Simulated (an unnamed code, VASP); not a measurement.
## Cross-check of PtRh (Rh-Pt-Pt-Rh stack, (111) layers) between VASP and the unnamed code

Wanted: the spread between two codes on one cell, functional and k mesh. The cell is taken from a series of runs on this material, whose earlier steps may have relaxed, scaled, displaced or heated it; both programs get it as it stands.

Main program and level: unnamed code; plane waves, with VASP 6.6.1 beside it; LDA.

**1. The starting structure**

The cell holds 4 atoms: 2 Rh and 2 Pt. Its edges and angles: a = 2.654 Å, b = 2.654 Å, c = 37.379 Å, α = 90.0°, β = 90.0°, γ = 120.0°. It derives from PtRh. Vacuum lies along c.

Coordinates:

```xyz
4
Lattice="2.6537 0.0000 0.0000 -1.3269 2.2982 0.0000 0.0000 0.0000 37.3793" Properties=species:S:1:pos:R:3
Rh    0.0000    0.0000    5.4895
Rh    0.0000    0.0000   12.3002
Pt    0.0000    1.5321    7.7154
Pt    1.3269    0.7661   10.0743
```

**2. VASP: zone-centre phonons, LDA**

Second derivatives magnify differences that forces hide, and they need a tight electronic threshold.

Lines of VASP's logs that name or quote its potential files are left out.

INCAR

```
SYSTEM = PtRh
PREC = Accurate
ENCUT = 500
EDIFF = 1E-08
NELM = 120
ISMEAR = 1
SIGMA = 0.2
LREAL = .FALSE.
ALGO = Normal
GGA = CA
NBANDS = 31
LASPH = .TRUE.
LORBIT = 11
LWAVE = .FALSE.
LCHARG = .FALSE.
ISIF = 2
LDIPOL = .TRUE.
IDIPOL = 3
DIPOL = 0.5 0.5 0.238
LVHAR = .TRUE.
IBRION = 8
GGA_COMPAT = .FALSE.
NELMDL = -8
KPAR = 2
```

POSCAR

```
PtRh
1.0
    2.6537400014      0.0000000000      0.0000000000
   -1.3268700007      2.2982062563      0.0000000000
    0.0000000000      0.0000000000     37.3792790878
Rh Pt
2 2
Direct
    0.0000000000      0.0000000000      0.1468584590
    0.0000000000      0.0000000000      0.3290640423
    0.3333333333      0.6666666667      0.2064075391
    0.6666666667      0.3333333333      0.2695149622
```

KPOINTS

```
Automatic mesh
0
Gamma
8 8 1
0 0 0
```

Potentials, in the order of the species: Rh_pv and Pt (LDA family, release 64).

On the command line:

```sh
$ mpirun -np 2 vasp_std
```

Numbers of over 12 decimals in the logs are rounded to 6 here.

What it wrote:

```text
[banner, memory and clock lines left out]
running    2 mpi-ranks, on    1 nodes
 distrk:  each k-point on    1 cores,    2 groups
 distr:  one band on    1 cores,    1 groups

 POSCAR found type information on POSCAR RhPt
 POSCAR found :  2 types and       4 ions
 LDA part: xc-table for (Slater(with rela. corr.)+CA(PZ))
 , standard interpolation
 POSCAR, INCAR and KPOINTS ok, starting setup
 FFT: planning ... GRIDC
 FFT: planning ... GRID_SOFT
 FFT: planning ... GRID
 WAVECAR not read
 entering main loop
       N       E                     dE             d eps       ncg     rms          rms(c)
DAV:   1     0.360261233265E+03    0.36026E+03   -0.27220E+04   780   0.134E+03
DAV:   2    -0.170031666654E+02   -0.37726E+03   -0.36289E+03   728   0.335E+02
DAV:   3    -0.322308502533E+02   -0.15228E+02   -0.14261E+02   765   0.633E+01
DAV:   4    -0.326014366930E+02   -0.37059E+00   -0.36185E+00   808   0.963E+00
DAV:   5    -0.326118429180E+02   -0.10406E-01   -0.10404E-01   800   0.137E+00
DAV:   6    -0.326121863747E+02   -0.34346E-03   -0.34345E-03   880   0.243E-01
DAV:   7    -0.326121942551E+02   -0.78804E-05   -0.78695E-05   817   0.298E-02
DAV:   8    -0.326121945604E+02   -0.30529E-06   -0.30526E-06   848   0.403E-03    0.242E+01
DAV:   9    -0.380385620071E+02   -0.54264E+01   -0.38076E+01   663   0.470E+01    0.371E+01
DAV:  10    -0.354232762814E+02    0.26153E+01   -0.23812E+00   648   0.114E+01    0.301E+01
DAV:  11    -0.314790095779E+02    0.39443E+01   -0.20140E+01   634   0.324E+01    0.116E+01
DAV:  12    -0.302581863934E+02    0.12208E+01   -0.35045E+00   649   0.124E+01    0.659E+00
DAV:  13    -0.303850652527E+02   -0.12688E+00   -0.36979E-01   718   0.437E+00    0.549E+00
DAV:  14    -0.303004929995E+02    0.84572E-01   -0.34614E-02   686   0.127E+00    0.455E+00
[...]
DAV:  29    -0.301198314504E+02   -0.11653E-05   -0.35067E-08   463   0.115E-03    0.597E-04
DAV:  30    -0.301198325807E+02   -0.11303E-05   -0.38672E-08   450   0.600E-04    0.260E-04
DAV:  31    -0.301198331675E+02   -0.58678E-06   -0.18063E-08   447   0.330E-04    0.806E-05
DAV:  32    -0.301198333076E+02   -0.14018E-06   -0.17290E-09   388   0.132E-04    0.859E-05
DAV:  33    -0.301198333832E+02   -0.75564E-07   -0.19399E-10   401   0.102E-04    0.609E-05
DAV:  34    -0.301198334092E+02   -0.25978E-07    0.15907E-10   345   0.863E-05    0.248E-05
DAV:  35    -0.301198334230E+02   -0.13848E-07    0.30138E-10   352   0.321E-05    0.374E-05
DAV:  36    -0.301198334323E+02   -0.92923E-08    0.32019E-10   366   0.338E-05
   1 F= -.30119833E+02 E0= -.30115674E+02  d E =-.124773E-01
 Linear response reoptimize wavefunctions to high precision
DAV:   1    -0.301198334360E+02   -0.37035E-08    0.34162E-10   380   0.298E-05
DAV:   2    -0.301198334361E+02   -0.65484E-10    0.36252E-10   310   0.827E-06
 Linear response DOF=           4
 Linear response progress:
  Degree of freedom:   1/  4
       N       E                     dE             d eps       ncg     rms          rms(c)
RMM:   1    -0.342934046065E+00   -0.34293E+00    0.25321E+01  2126   0.610E+01
RMM:   2    -0.471548006634E+00   -0.12861E+00   -0.15423E-01  3103   0.263E+00    0.120E-01
RMM:   3    -0.471380252057E+00    0.16775E-03   -0.33281E-03  3435   0.326E-01    0.754E-02
RMM:   4    -0.479808277260E+00   -0.84280E-02   -0.10355E-03  3447   0.159E-01    0.122E+00
RMM:   5    -0.470583669640E+00    0.92246E-02   -0.77618E-04  3318   0.136E-01    0.241E-02
RMM:   6    -0.470412690193E+00    0.17098E-03   -0.69078E-05  3604   0.407E-02    0.273E-02
RMM:   7    -0.470396231146E+00    0.16459E-04   -0.11967E-05  3479   0.168E-02    0.165E-02
RMM:   8    -0.470396520041E+00   -0.28890E-06   -0.37758E-06  3393   0.995E-03    0.243E-02
RMM:   9    -0.470394248000E+00    0.22720E-05   -0.25724E-06  3357   0.807E-03    0.734E-03
RMM:  10    -0.470398770139E+00   -0.45221E-05   -0.92500E-07  3333   0.505E-03    0.135E-02
RMM:  11    -0.470398724629E+00    0.45510E-07   -0.16502E-07  3478   0.185E-03    0.218E-03
RMM:  12    -0.470401506570E+00   -0.27819E-05   -0.48713E-08  3660   0.700E-04    0.131E-04
RMM:  13    -0.470402682692E+00   -0.11761E-05   -0.32099E-08  3770   0.289E-04    0.886E-05
RMM:  14    -0.470402729146E+00   -0.46454E-07   -0.55233E-09  3946   0.143E-04    0.442E-05
RMM:  15    -0.470402575882E+00    0.15326E-06    0.21019E-08  3957   0.838E-05    0.533E-06
RMM:  16    -0.470402547860E+00    0.28022E-07    0.11714E-10  4169   0.517E-05    0.338E-06
RMM:  17    -0.470402559290E+00   -0.11430E-07   -0.95939E-09  3736   0.352E-05    0.279E-06
RMM:  18    -0.470402579364E+00   -0.20073E-07   -0.64700E-09  3348   0.255E-05    0.204E-06
RMM:  19    -0.470402585470E+00   -0.61060E-08    0.51455E-09  2134   0.181E-05    0.149E-06
 first order change of Fermi-energy  -0.11032E-03
 force on displaced ion       1 direction 1 :  -1.546   0.000  -0.002
 Linear response progress:
  Degree of freedom:   2/  4
       N       E                     dE             d eps       ncg     rms          rms(c)
RMM:   1    -0.835623618690E+00   -0.83562E+00    0.42323E+01   707   0.632E+01
RMM:   2    -0.243673927789E+01   -0.16011E+01   -0.34370E-01  1065   0.513E+00    0.166E+01
RMM:   3    -0.137483193919E+04   -0.13724E+04   -0.77634E+01  1696   0.445E+01    0.478E+02
RMM:   4    -0.122766037690E+02    0.13626E+04   -0.11309E+02  1673   0.431E+01    0.501E+00
RMM:   5    -0.907152822174E+00    0.11369E+02   -0.27281E+00  1450   0.892E+00    0.418E+00
RMM:   6    -0.769707624565E+00    0.13745E+00   -0.49230E-01  1125   0.333E+00    0.418E+00
RMM:   7    -0.669899635966E+00    0.99808E-01   -0.10627E-01  1317   0.149E+00    0.185E+00
RMM:   8    -0.657883826650E+00    0.12016E-01   -0.39582E-03  1218   0.463E-01    0.121E+00
RMM:   9    -0.652232260881E+00    0.56516E-02   -0.66357E-04  1075   0.148E-01    0.836E-01
RMM:  10    -0.649017970066E+00    0.32143E-02   -0.42772E-04  1009   0.111E-01    0.704E-01
RMM:  11    -0.645263103833E+00    0.37549E-02   -0.38889E-04  1061   0.964E-02    0.378E-01
RMM:  12    -0.643728926880E+00    0.15342E-02   -0.31021E-04  1051   0.851E-02    0.218E-01
RMM:  13    -0.643353767413E+00    0.37516E-03   -0.76002E-05  1085   0.491E-02    0.919E-02
RMM:  14    -0.643503888347E+00   -0.15012E-03   -0.18076E-05  1070   0.232E-02    0.142E-02
[...]
RMM:  24    -0.643796891514E+00    0.15240E-05    0.20215E-08  1088   0.108E-04    0.338E-04
RMM:  25    -0.643795795031E+00    0.10965E-05   -0.22343E-08  1038   0.989E-05    0.177E-04
RMM:  26    -0.643795186878E+00    0.60815E-06    0.11196E-08  1030   0.491E-05    0.641E-05
RMM:  27    -0.643794909378E+00    0.27750E-06    0.22140E-08  1011   0.304E-05    0.428E-05
RMM:  28    -0.643794694489E+00    0.21489E-06    0.17035E-08  1007   0.227E-05    0.122E-05
RMM:  29    -0.643794675051E+00    0.19438E-07    0.55404E-10   916   0.959E-06    0.763E-06
RMM:  30    -0.643794654074E+00    0.20977E-07    0.19859E-09   867   0.706E-06    0.823E-07
RMM:  31    -0.643794654366E+00   -0.29169E-09    0.64063E-10   627   0.367E-06    0.118E-06
 first order change of Fermi-energy   0.29258E+00
 force on displaced ion       1 direction 3 :   0.000   0.000 -26.818
 Linear response progress:
  Degree of freedom:   3/  4
       N       E                     dE             d eps       ncg     rms          rms(c)
RMM:   1    -0.228834631715E+00   -0.22883E+00   -0.24893E-01  3444   0.240E+00
RMM:   2    -0.223669665315E+00    0.51650E-02   -0.18011E-02  2969   0.580E-01    0.129E-01
RMM:   3    -0.223087259328E+00    0.58241E-03   -0.38084E-04  3193   0.106E-01    0.779E-02
RMM:   4    -0.232295621917E+00   -0.92084E-02   -0.33711E-03  3390   0.150E-01    0.125E+00
RMM:   5    -0.222746597547E+00    0.95490E-02   -0.71784E-04  3337   0.125E-01    0.261E-02
RMM:   6    -0.222666194807E+00    0.80403E-04   -0.32537E-05  3116   0.302E-02    0.223E-02
RMM:   7    -0.222658149721E+00    0.80451E-05   -0.62183E-06  3125   0.134E-02    0.171E-02
RMM:   8    -0.222636560075E+00    0.21590E-04   -0.21612E-06  3117   0.833E-03    0.223E-02
RMM:   9    -0.222618563642E+00    0.17996E-04   -0.23870E-06  3217   0.734E-03    0.961E-03
RMM:  10    -0.222600642284E+00    0.17921E-04   -0.81735E-07  3110   0.437E-03    0.126E-02
RMM:  11    -0.222597878024E+00    0.27643E-05   -0.12058E-07  3209   0.134E-03    0.366E-04
RMM:  12    -0.222597472428E+00    0.40560E-06   -0.17057E-07  3262   0.362E-04    0.306E-04
RMM:  13    -0.222596958419E+00    0.51401E-06   -0.98525E-08  3310   0.135E-04    0.112E-04
RMM:  14    -0.222596920258E+00    0.38161E-07   -0.97427E-08  3243   0.466E-05    0.235E-05
RMM:  15    -0.222596913877E+00    0.63811E-08   -0.76630E-08  3315   0.185E-05    0.642E-06
 first order change of Fermi-energy   0.37952E-03
 force on displaced ion       3 direction 1 :  -3.310   0.001   0.000
 Linear response progress:
  Degree of freedom:   4/  4
       N       E                     dE             d eps       ncg     rms          rms(c)
RMM:   1    -0.102054480390E+01   -0.10205E+01    0.62268E-01  1769   0.895E+00
RMM:   2    -0.199399632498E+01   -0.97345E+00   -0.84816E+00   905   0.323E+00    0.113E+01
RMM:   3    -0.640768468062E+03   -0.63877E+03    0.23362E+00  1702   0.306E+01    0.327E+02
RMM:   4    -0.603663587374E+01    0.63473E+03   -0.54792E+01  1696   0.294E+01    0.469E+00
RMM:   5    -0.423989649744E+00    0.56126E+01   -0.12395E+00  1037   0.566E+00    0.270E+00
RMM:   6    -0.428250249183E+00   -0.42606E-02   -0.18717E-01   888   0.180E+00    0.382E+00
RMM:   7    -0.351503297189E+00    0.76747E-01   -0.88333E-03   891   0.759E-01    0.207E+00
RMM:   8    -0.338669021935E+00    0.12834E-01    0.14533E-03   914   0.305E-01    0.153E+00
RMM:   9    -0.326163236748E+00    0.12506E-01   -0.10837E-03   947   0.126E-01    0.531E-01
RMM:  10    -0.323918374242E+00    0.22449E-02   -0.36750E-04   989   0.923E-02    0.299E-01
RMM:  11    -0.323283489726E+00    0.63488E-03   -0.11677E-04   984   0.456E-02    0.140E-01
RMM:  12    -0.323130811322E+00    0.15268E-03   -0.32832E-05   974   0.197E-02    0.339E-02
RMM:  13    -0.323128286165E+00    0.25252E-05   -0.18146E-05  1006   0.989E-03    0.294E-02
RMM:  14    -0.323141254165E+00   -0.12968E-04   -0.11067E-05  1020   0.599E-03    0.908E-03
[...]
RMM:  22    -0.323217174584E+00    0.61913E-06    0.17465E-08  1026   0.589E-05    0.285E-04
RMM:  23    -0.323216267662E+00    0.90692E-06   -0.11967E-08  1025   0.761E-05    0.209E-04
RMM:  24    -0.323215756983E+00    0.51068E-06    0.13869E-08   984   0.471E-05    0.100E-04
RMM:  25    -0.323215514121E+00    0.24286E-06    0.21498E-09   967   0.249E-05    0.417E-05
RMM:  26    -0.323215418016E+00    0.96105E-07    0.14378E-09   924   0.103E-05    0.214E-05
RMM:  27    -0.323215361640E+00    0.56376E-07    0.13601E-09   832   0.765E-06    0.371E-06
RMM:  28    -0.323215348473E+00    0.13167E-07   -0.16578E-09   683   0.265E-06    0.403E-07
RMM:  29    -0.323215344631E+00    0.38416E-08   -0.66206E-10   518   0.135E-06    0.124E-06
 first order change of Fermi-energy   0.12454E+00
 force on displaced ion       3 direction 3 :  -0.000  -0.000  -0.848
 Linear response finished
```

**Correction: the dipole correction in a response run**

The input of VASP's phonon run in step 2 combines linear response (IBRION = 8) with the dipole correction (LDIPOL). VASP doesn't warn of that, but in this version the combination can spoil the modes that move atoms along the normal. The modes show it: a free slab can be moved in any direction at no cost, so three of them must be zero, yet only two lie within 10 cm⁻¹ of zero.

The rerun leaves the dipole correction out. Changes to INCAR:

```diff
-LDIPOL = .TRUE.
-IDIPOL = 3
-DIPOL = 0.5 0.5 0.238
-LVHAR = .TRUE.
-KPAR = 2
+KPAR = 4
```

KPAR shares the k points among the ranks. The runs of the test:

| run | LDIPOL |
| --- | --- |
| first run | on |
| rerun | off |
| finite displacements | on |

The modes in cm⁻¹, with imaginary ones negative and each column sorted, so that a row need not be the same vibration throughout:

| no. | first run | rerun | finite displacements |
| --- | --- | --- | --- |
| 1 | -168.3 | -0.4 | -0.2 |
| 2 | -0.5 | -0.4 | -0.2 |
| 3 | -0.5 | -0.1 | 0.0 |
| 4 | 35.8 | 35.8 | 34.3 |
| 5 | 35.8 | 35.8 | 34.3 |
| 6 | 79.0 | 79.0 | 78.7 |
| 7 | 79.0 | 79.0 | 78.7 |
| 8 | 91.1 | 91.6 | 91.7 |
| 9 | 99.4 | 99.4 | 99.0 |
| 10 | 99.4 | 99.4 | 99.0 |
| 11 | 199.2 | 180.3 | 180.4 |
| 12 | 352.7 | 199.3 | 199.4 |

Finite displacements (IBRION = 6) are an independent check, and do work with the dipole correction. Row by row, the rerun and that check differ by at most 1.5 cm⁻¹. The first run was on 2 MPI ranks of Intel Xeon Platinum 8375C at 2.90GHz (Ice Lake), shared host. The new runs used another build of VASP 6.6.1, on 4 MPI ranks of AMD EPYC (Zen 3) in a virtual machine, shared host.

Row by row, the first run and the rerun differ most at no. 1 (-168.3 against -0.4 cm⁻¹), no. 11 (199.2 against 180.3 cm⁻¹) and no. 12 (352.7 against 199.3 cm⁻¹). These values supersede the first ones. Other numbers and conclusions above still rest on the first settings, and may be off too.

[end of part 1 of 3]

[Lines on the potential files, build, host, timing and source positions are cut from VASP's logs without a mark.]

[Logs are printed without paths, hosts, clocks, repeated set-up lines and the standing remarks that a program may print on its own settings, such as how far it seeks lower states.]

[Hosts, paths, dates, database ids (printed as entryN), source tags and the programs' standing remarks are cut or masked in the printed files.]

[VASP runs that did not converge can be left out without a line of their own.]
